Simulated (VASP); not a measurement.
Here is a VASP 6.6.1 calculation.

File INCAR:

```
PREC = Accurate
ENCUT = 500
EDIFF = 1E-7
ISMEAR = 0
SIGMA = 0.2
LREAL = F
LASPH = T
NELM = 120
ALGO = Normal
ISIF = 3
LWAVE = F
LCHARG = F
GGA = PE
IBRION = 2
NSW = 36
EDIFFG = -0.08
GGA_COMPAT = F
NELMIN = 4
```

The input KPOINTS:

```
Automatic mesh
0
Gamma
  4 4 3
```

POSCAR

```
Al2As5
1.0
    5.5146508000      0.0000000000      0.0000000000
   -2.7573254000      4.7758276900      0.0000000000
    0.0000000000      0.0000000000      5.5714625000
Al As
2 5
Direct
    0.6666666700      0.3333333300      0.5000000000
    0.0000000000      0.0000000000      0.0000000000
    0.5354927900      0.4645072100      0.0000000000
    0.5354927900      0.0709855800      0.0000000000
    0.9290144200      0.4645072100      0.0000000000
    0.3333333300      0.6666666700      0.5000000000
    0.0000000000      0.0000000000      0.5000000000
```

Potentials or basis: VASP PAW PBE potentials, release 64 (Al, As).

Launch:

```console
$ cat potpaw_PBE.64/Al/POTCAR potpaw_PBE.64/As/POTCAR > POTCAR
$ mpirun -np 1 vasp_std > vasp.out
```

Question: Estimate the space group after relaxing (to 0.1 Å).

Answer: P-6m2 (No. 187).

Question: What does it give for the relaxed volume?

Answer: 19.02 Å³/atom.

Question: Estimate the relaxed cell.

Answer: a = 5.513 Å, b = 5.513 Å, c = 5.059 Å, α = 90.00°, β = 90.00°, γ = 120.00°.

Final structure:
```yaml
crystal:
  lattice:
    - [5.51332, 0.00000, 0.00000]
    - [-2.75666, 4.77467, 0.00000]
    - [0.00000, 0.00000, 5.05859]
  atoms:
    - { symbol: Al, position: [0.66667, 0.33333, 0.50000] }
    - { symbol: Al, position: [0.00000, 0.00000, 0.00000] }
    - { symbol: As, position: [0.50052, 0.49948, 0.00000] }
    - { symbol: As, position: [0.50052, 0.00105, 0.00000] }
    - { symbol: As, position: [0.99895, 0.49948, 0.00000] }
    - { symbol: As, position: [0.33333, 0.66667, 0.50000] }
    - { symbol: As, position: [0.00000, 0.00000, 0.50000] }
```

Caveat: the k points lie up to 0.41 Å⁻¹ apart in the final cell; the highest band isn't always empty, so the run may have too few bands.

Cost: the PBE cell relaxation behind this (7 atoms in its input) took 2 min on one MPI rank of Intel Xeon 8481C. The host was shared, so the time is rough.

A second look at the settings:

The output of the VASP run above holds a warning:

```
Your highest band is occupied at some k-points! Unless you are
performing a calculation for an insulator or semiconductor, without
unoccupied bands, you have included TOO FEW BANDS!! Please increase
the parameter NBANDS in file INCAR to ensure that the highest band
is unoccupied at all k-points. It is always recommended to include
a few unoccupied bands to accelerate the convergence of
molecular-dynamics runs (even for insulators or semiconductors),
since the presence of unoccupied bands improves wavefunction
prediction and helps to suppress 'band-crossings'.
```

With 19 bands the highest one wasn't always empty. A run without an empty band can't tell whether further states should be occupied, and if they should, its results are off.

The run was repeated with this line in the INCAR, all else as before:

```
NBANDS = 27
```

The warning no longer appears.

|  | first run | second run |
| --- | --- | --- |
| relaxed volume per atom (Å³) | 19.02 | 19.02 |
| relaxed length of the first cell vector (Å) | 5.513 | 5.513 |
| relaxed length of the third cell vector (Å) | 5.059 | 5.059 |

Here the values hardly move, which could only be known by checking.

Both runs used VASP 6.6.1, the later one in a build with local bug fixes. The second took 144 s on one core of an Intel Xeon 6975P-C, on a shared host.
